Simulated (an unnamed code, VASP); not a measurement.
# PbS (Galena): VASP beside the unnamed code, part 2 of 2

Wanted: the spread between two codes on one cell, functional and k mesh. The cell is taken from a series of VASP runs on this material, whose earlier steps may have relaxed, scaled or displaced it; both programs get it as it stands. Valence electrons are named where the data sets of a main pair hold unlike numbers.

VASP 6.6.1 and the unnamed code.

So far: The starting structure; VASP: elastic constants, LDA.

## (3) the unnamed code: elastic constants, LDA

Level of this step: the unnamed code beside VASP: Kohn-Sham DFT, plane waves, LDA (unnamed code).

The unnamed code runs on its default PAW (the set named soft_2) files.

The same cell, functional (in two slightly different forms), mesh and smearing now go to the unnamed code, which takes its cutoff from its data sets.

File input.yaml:

```yaml
crystal:
  lattice:
    - [0.0, 2.9220768133, 2.9220768133]
    - [2.9220768133, 0.0, 2.9220768133]
    - [2.9220768133, 2.9220768133, 0.0]
  atoms:
    - { symbol: Pb, position: [0.0, 0.0, 0.0] }
    - { symbol: S, position: [0.5, 0.5, 0.5] }
hamiltonian:
  xc: lda
  pseudopotentials: { kind: paw }
kpoints:
  mp_grid: { grid: [8, 8, 8] }
scf:
  occupations: { method: gaussian, width: 0.03 }
elastic:
  mode: relaxed_ion
  stencil: two_point
output:
  forces: true
  stress: true
```

Run with:

```
dft run input.yaml --threads 4 --pin off --max-ram 9216MiB --backend cpu --events-out ev --progress --plain --runs-dir out
```

Numbers of over 12 decimals in the logs are rounded to 6 here.

Log:

```text
Engine: dft, aarch64-unknown-linux-gnu
Pseudopotentials: kind: paw
Pseudopotential: Pb, paw, valence charge 14, recommended cutoff 420 eV (normal), Pb.paw
Pseudopotential: S, paw, valence charge 6, recommended cutoff 420 eV (normal), S.paw
Functional definition: SPW92
  exchange = slater_x
  correlation = pw_c
Crystal: 2 atoms, lattice volume = 49.900 Å³
Basis set: ecut = 420 eV, 941 PW (Γ)
Bands: 14, of which v1, the nominal top of the filled ones, is band 10 counted from 1 (9 counted from 0)
Symmetry: 48 space group operations
Space group: Fm-3m (ITA 225), of the structure as read, at distance tolerance 3.7e-5 Å
k-points: 29 of 512
Non-local potential: Pb, projectors of the file, l = 0: 2, l = 1: 2, l = 2: 2, l = 3: 2
Non-local potential: S, projectors of the file, l = 0: 2, l = 1: 2, l = 2: 2
PAW form: soft (Blöchl's): semilocal exchange-correlation on the pseudo side does not see the compensation charge
PAW frozen core: Pb, regenerated for the run's functional, and the local potential with it (the file was generated under x = pbe(κ = 0.804, μ = 0.219515), c = pbe(β = 0.066725))
PAW frozen core: S, regenerated for the run's functional, and the local potential with it (the file was generated under x = pbe(κ = 0.804, μ = 0.219515), c = pbe(β = 0.066725))
PAW one-centre angular grid: Pb, 590 points (default); XC on 64 Gauss nodes
PAW one-centre angular grid: S, 110 points (default); XC on 64 Gauss nodes
Initial density: superposition of atomic densities (neutral atoms: chi_scale 0, normalization atom), corrected by the library's trained network
Initial wavefunctions: pseudopotential atomic-orbital guess
Functional: x = slater, c = lda
SCF iter   1: F=—  HF=-12472.963604 eV  |F-HF|=—  |Δ(HF+E_count)|=         —  Δρ=5.85e-3  dr2=2.35e-2  ethr=1.77e-3  ⟨swp⟩=6.4  Hψ=2485  notcnv=0
preconditioner: auto → Kerker (q_TF=auto, 2.343 Å⁻¹)  [metal: Δε(μ)=0.001 eV  Ē_g=15.436 eV  σ=0.030 eV  W_gap=0.01  n_scr=14 (ndim 8)  ℏωp=23.5 eV  f_vac=0.000  D(μ)=0.59/eV (n_scr^D=0)]
SCF iter   2: F=—  HF=-12472.956646 eV  |F-HF|=—  |Δ(HF+E_count)|=   6.96e-3  Δρ=3.06e-3  dr2=5.30e-3  ethr=1.18e-4  ⟨swp⟩=1.7  Hψ=689  notcnv=0
preconditioner: auto → none  [insulator: Δε(μ)=0.037 eV  Ē_g=15.446 eV  σ=0.030 eV  W_gap=0.62  n_scr=14 (ndim 8)  ℏωp=23.5 eV  f_vac=0.000  D(μ)=0.40/eV (n_scr^D=0)  ε∞_Penn≈3.3]
SCF iter   3: F=—  HF=-12472.954949 eV  |F-HF|=—  |Δ(HF+E_count)|=   1.70e-3  Δρ=5.24e-4  dr2=1.80e-4  ethr=2.65e-5  ⟨swp⟩=2.9  Hψ=727  notcnv=0
SCF iter   4: F=—  HF=-12472.954879 eV  |F-HF|=—  |Δ(HF+E_count)|=   7.01e-5  Δρ=1.33e-4  dr2=1.22e-5  ethr=9.01e-7  ⟨swp⟩=2.0  Hψ=680  notcnv=0
SCF iter   5: F=—  HF=-12472.954878 eV  |F-HF|=—  |Δ(HF+E_count)|=   1.08e-6  Δρ=2.14e-5  dr2=9.40e-8  ethr=6.09e-8  ⟨swp⟩=2.9  Hψ=697  notcnv=0
SCF iter   6: F=—  HF=-12472.954881 eV  |F-HF|=—  |Δ(HF+E_count)|=   3.21e-6  Δρ=1.38e-6  dr2=4.36e-10  ethr=4.70e-10  ⟨swp⟩=2.0  Hψ=441  notcnv=0
SCF iter   7: F=—  HF=-12472.954881 eV  |F-HF|=—  |Δ(HF+E_count)|=  1.64e-11  Δρ=1.77e-7  dr2=9.39e-12  ethr=2.18e-12  ⟨swp⟩=2.9  Hψ=704  notcnv=0
SCF iter   8: F=—  HF=-12472.954881 eV  |F-HF|=—  |Δ(HF+E_count)|=  1.82e-12  Δρ=1.54e-8  dr2=1.67e-13  ethr=4.70e-14 (applied; sched 1.00e-12)  ⟨swp⟩=2.0  Hψ=634  notcnv=0
SCF iter   9: F=-12472.954881 eV  HF=-12472.954881 eV  |F-HF|=0.00e0  |Δ(HF+E_count)|=  1.82e-12  Δρ=1.23e-9  dr2=2.81e-16  ethr=1.00e-12  ⟨swp⟩=4.9  Hψ=1546  notcnv=0
SCF 1 converged in 9 iterations: F = -12472.954881 eV  dr2 = 2.81e-16
  greatest PAW one-centre occupation: 0.982 electrons in one spin orbital (limit 2), on the Pb atom at site 0 (counted from 0), in its partial waves of l = 2
Crystal: 2 atoms, lattice volume = 49.801 Å³
Symmetry: 16 space group operations
k-points: 59 of 512
Initial density: handed on by an earlier stage of this run
Initial wavefunctions: those handed on with the density
iter 1 solved again at ethr=2.93e-8 eV; its pass at ethr=3.10e-3 eV (dr2=5.86e-6 eV) is discarded
[...]
preconditioner: auto → none  [insulator: Δε(μ)=0.054 eV  Ē_g=15.463 eV  σ=0.030 eV  W_gap=0.79  n_scr=14 (ndim 8)  ℏωp=23.5 eV  f_vac=0.000  D(μ)=0.27/eV (n_scr^D=0)  ε∞_Penn≈3.3]
[...]
SCF 2 converged in 7 iterations: F = -12472.954758 eV  dr2 = 2.19e-15
Crystal: 2 atoms, lattice volume = 50.000 Å³
[...]
preconditioner: auto → none  [insulator: Δε(μ)=0.069 eV  Ē_g=15.449 eV  σ=0.030 eV  W_gap=0.90  n_scr=14 (ndim 8)  ℏωp=23.5 eV  f_vac=0.000  D(μ)=0.16/eV (n_scr^D=0)  ε∞_Penn≈3.3]
[...]
SCF 3 converged in 5 iterations: F = -12472.954809 eV  dr2 = 1.13e-14
Symmetry: 8 space group operations
k-points: 95 of 512
[...]
preconditioner: auto → none  [insulator: Δε(μ)=0.052 eV  Ē_g=15.456 eV  σ=0.030 eV  W_gap=0.78  n_scr=14 (ndim 8)  ℏωp=23.5 eV  f_vac=0.000  D(μ)=0.21/eV (n_scr^D=0)  ε∞_Penn≈3.3]
[...]
SCF iter   3: F=—  HF=-12472.954873 eV  |F-HF|=—  |Δ(HF+E_count)|=   1.50e-8  Δρ=3.69e-6  dr2=3.63e-9  ethr=8.83e-10  ⟨swp⟩=2.1  Hψ=1716  notcnv=0
SCF iter   4: F=—  HF=-12472.954873 eV  |F-HF|=—  |Δ(HF+E_count)|=   1.17e-9  Δρ=2.28e-7  dr2=1.65e-11  ethr=1.81e-11  ⟨swp⟩=1.4  Hψ=1458  notcnv=0
SCF iter   5: F=—  HF=-12472.954873 eV  |F-HF|=—  |Δ(HF+E_count)|=  1.82e-12  Δρ=4.98e-8  dr2=6.69e-13  ethr=8.23e-14 (applied; sched 1.00e-12)  ⟨swp⟩=2.1  Hψ=2277  notcnv=0
SCF iter   6: F=-12472.954873 eV  HF=-12472.954873 eV  |F-HF|=1.82e-12  |Δ(HF+E_count)|=  5.46e-12  Δρ=1.35e-8  dr2=3.49e-14  ethr=1.00e-12  ⟨swp⟩=4.4  Hψ=4549  notcnv=0
SCF 4 converged in 6 iterations: F = -12472.954873 eV  dr2 = 3.49e-14
iter 1 solved again at ethr=9.11e-11 eV; its pass at ethr=3.10e-3 eV (dr2=1.82e-8 eV) is discarded
SCF iter   1: F=—  HF=-12472.954873 eV  |F-HF|=—  |Δ(HF+E_count)|=         —  Δρ=4.74e-6  dr2=1.84e-8  ethr=9.11e-11  ⟨swp⟩=1.7  Hψ=8678  notcnv=0
SCF iter   2: F=—  HF=-12472.954873 eV  |F-HF|=—  |Δ(HF+E_count)|=   4.33e-9  Δρ=2.27e-6  dr2=3.50e-9  ethr=9.11e-11  ⟨swp⟩=2.0  Hψ=1915  notcnv=0
SCF iter   3: F=—  HF=-12472.954873 eV  |F-HF|=—  |Δ(HF+E_count)|=  7.33e-10  Δρ=3.06e-7  dr2=4.81e-11  ethr=1.75e-11  ⟨swp⟩=1.9  Hψ=1513  notcnv=0
SCF iter   4: F=—  HF=-12472.954873 eV  |F-HF|=—  |Δ(HF+E_count)|=  1.82e-11  Δρ=6.26e-8  dr2=1.69e-12  ethr=2.40e-13 (applied; sched 1.00e-12)  ⟨swp⟩=2.6  Hψ=2250  notcnv=0
SCF iter   5: F=-12472.954873 eV  HF=-12472.954873 eV  |F-HF|=1.82e-12  |Δ(HF+E_count)|=    0.00e0  Δρ=9.44e-9  dr2=1.81e-14  ethr=1.00e-12  ⟨swp⟩=5.0  Hψ=4515  notcnv=0
SCF 5 converged in 5 iterations: F = -12472.954873 eV  dr2 = 1.81e-14
SCF converged after 9 iterations
Free energy (F): -12472.954881 eV
Harris-Foulkes:  -12472.954881 eV  (|F-HF|=0.00e0)
Internal energy: -12472.954788 eV  (E = F + TS)
E sigma→0 (E₀):  -12472.954834 eV
Entropy (-TS):   -0.000093 eV (-0.047 meV/atom)
Fermi energy:    8.917418 eV
--- Per-component energies (eV) ---
  E_band       = -49.462123
  E_kinetic    = 395.413145
  E_local      = -1193.383490  (includes V_loc(G=0)·N_el)
  E_nonlocal   = 383.728164
  E_hartree    = 462.670759
  E_xc         = -316.397261
  E_vxc        = -222.383147  (∫ρ·V_xc dr)
  E_paw        = -10669.086698  (= ΣΔE_a)
  E_vpaw       = -338.178360  (= ΣTr[D̂ρ^β])
  E_aug_tail   = 0.000046  (compensation charges beyond the density's cutoff)
  E_ewald      = -1535.974938
  E_core_change = 0.075484  (= ΣΔE_core)
  E_smearing   = -0.000093  (= −TS)
  E_closure    = -0.000000  (closes the sum)
  Σ components = -12472.954881   (vs F -12472.954881, Δ=0.00e0)
--- Forces (eV/Å), atoms counted from 1 ---
  atom   1  Pb    -0.00000000     0.00000000    -0.00000000
  atom   2  S      0.00000000    -0.00000000    -0.00000000
  max |Σ_I F_I| component: 9.04e-30 eV/Å
--- Stress (GPa, compression-positive) ---
        0.037816      -0.000000      -0.000000
       -0.000000       0.037816       0.000000
        0.000000      -0.000000       0.037816
  P = ⅓ Tr σ = 0.0378 GPa (0.378 kbar)
--- Band table (eV; the first three rows and the last of 29) ---
  k-point 0: bands = [... 6 lower, 2.8062, 6.4755, 6.4755, 6.4755, 14.0518, 14.0518, 14.0518, 15.3678]
  k-point 1: bands = [... 6 lower, 2.2824, 6.5225, 6.5225, 6.8684, 12.7366, 13.1994, 13.1994, 15.3294]
  k-point 2: bands = [... 6 lower, 1.1897, 6.6563, 6.6563, 7.5925, 11.0586, 11.9157, 11.9157, 15.5136]
  k-point 28: bands = [... 6 lower, 0.6046, 4.0407, 4.0407, 7.7522, 10.8729, 13.4142, 13.4142, 16.9682]
--- Elastic constants: 2 strain directions × 2 members + reference (group order 48) ---
  dense FFT box of the reference and of every strained cell: 30×30×30
  strains applied: 11, 23; error gains: componentwise 1.00 (the most a stress slope's error grows in a printed constant), spectral 1.73 (1 for all six strains in a standard setting)
  C = ∂σ_k/∂η_j (tension-positive GPa; Voigt order 11 22 33 23 13 12):
       160.620     13.609     13.609     -0.000     -0.000      0.000
        13.609    160.620     13.609      0.000     -0.000     -0.000
        13.609     13.609    160.620     -0.000      0.000      0.000
         0.000     -0.000     -0.000     16.613     -0.000      0.000
        -0.000      0.000     -0.000     -0.000     16.613      0.000
         0.000     -0.000      0.000      0.000     -0.000     16.613
  reference stress σ⁰ (GPa):     -0.038     -0.038     -0.038      0.000      0.000      0.000
  C* (energy form; C + prestress term) asymmetry max|C*_kj − C*_jk| = 3.553e-15 GPa — a small one proves nothing (zero by symmetry where the batch's group is 432, −43m or m−3m); a large one is finite-difference/SCF noise where every solve meets its electron count
  moduli (Voigt/Reuss/Hill, GPa): K = 62.61/62.61/62.61   G = 39.37/24.06/31.72   E = 81.40   ν = 0.283
  mechanically stable: yes (min eigenvalue of sym C = 16.61 GPa)
  strain η (Voigt 11):  stress-route row diagonal C_11 = 160.62 GPa, energy-path curvature d²(F+E_count+ΔE)/dδ²/Ω₀ = 160.64 GPa
         δ    σ_11 (GPa)             F (eV)   n_scf  n_hpsi   n_pw
    -2.000e-3      -0.3622      -12472.9547579       7   16178    982   relax 0 steps, max|allowed force component| 5.32e-30 eV/Å
     2.000e-3       0.2803      -12472.9548089       5   13222    992   relax 0 steps, max|allowed force component| 3.94e-31 eV/Å
  strain η (Voigt 23):  stress-route row diagonal C_44 = 16.61 GPa, energy-path curvature d²(F+E_count+ΔE)/dδ²/Ω₀ = 16.65 GPa
         δ    σ_23 (GPa)             F (eV)   n_scf  n_hpsi   n_pw
    -2.000e-3      -0.0332      -12472.9548735       6   23108    988   relax 0 steps, max|allowed force component| 3.61e-30 eV/Å
     2.000e-3       0.0332      -12472.9548735       5   20431    988   relax 0 steps, max|allowed force component| 6.90e-31 eV/Å
```

The job ended after 3.5 s (4 threads of Arm Neoverse V1, shared host; peak memory 0.37 GiB).

Reading the cycles: dr2 is the Hartree energy of the density residual (eV), the measure of convergence; HF is the Harris–Foulkes estimate of the energy, which meets the free energy F at convergence.

The run ends at a pressure of 0.04 GPa.

## (4) Side by side

Known differences besides the potentials themselves: the two LDA forms differ slightly; the cutoff is 420 eV in the unnamed code and 700 eV in VASP; VASP's log shows a relativistic correction to its local exchange, the unnamed code's none; VASP takes each elastic constant from one size of strain, the unnamed code from those that its log lists. Total energies have different zeros and are not compared.

Both answers:

| quantity | unnamed code | VASP | difference |
| --- | --- | --- | --- |
| C11 (GPa) | 160.6 | 158.4 | +1.42 % |
| C22 (GPa) | 160.6 | 158.4 | +1.42 % |
| C33 (GPa) | 160.6 | 158.4 | +1.42 % |
| C12 (GPa) | 13.6 | 11.3 | +20.44 % |
| C13 (GPa) | 13.6 | 11.3 | +20.44 % |
| C23 (GPa) | 13.6 | 11.3 | +20.44 % |
| C44 (GPa) | 16.6 | 13.8 | +20.71 % |
| C55 (GPa) | 16.6 | 13.8 | +20.71 % |
| C66 (GPa) | 16.6 | 13.8 | +20.71 % |

## (5) Results

```
difference in C44 (elastic constants, LDA) : 21 %
```

The difference in C44 is 21 % (elastic constants, LDA), beyond the 5 % picked in this series as the mark of a large difference. How closely two codes agree says nothing of how well the functional describes the real material.

[Lines on the potential files, build, host, timing and source positions are cut from VASP's logs without a mark.]

[Logs are printed without paths, hosts, clocks, repeated set-up lines and the standing remarks that a program may print on its own settings, such as how far it seeks lower states.]

[Hosts, paths, dates, database ids (printed as entryN), source tags and the programs' standing remarks are cut or masked in the printed files.]

[VASP runs that did not converge can be left out without a line of their own.]
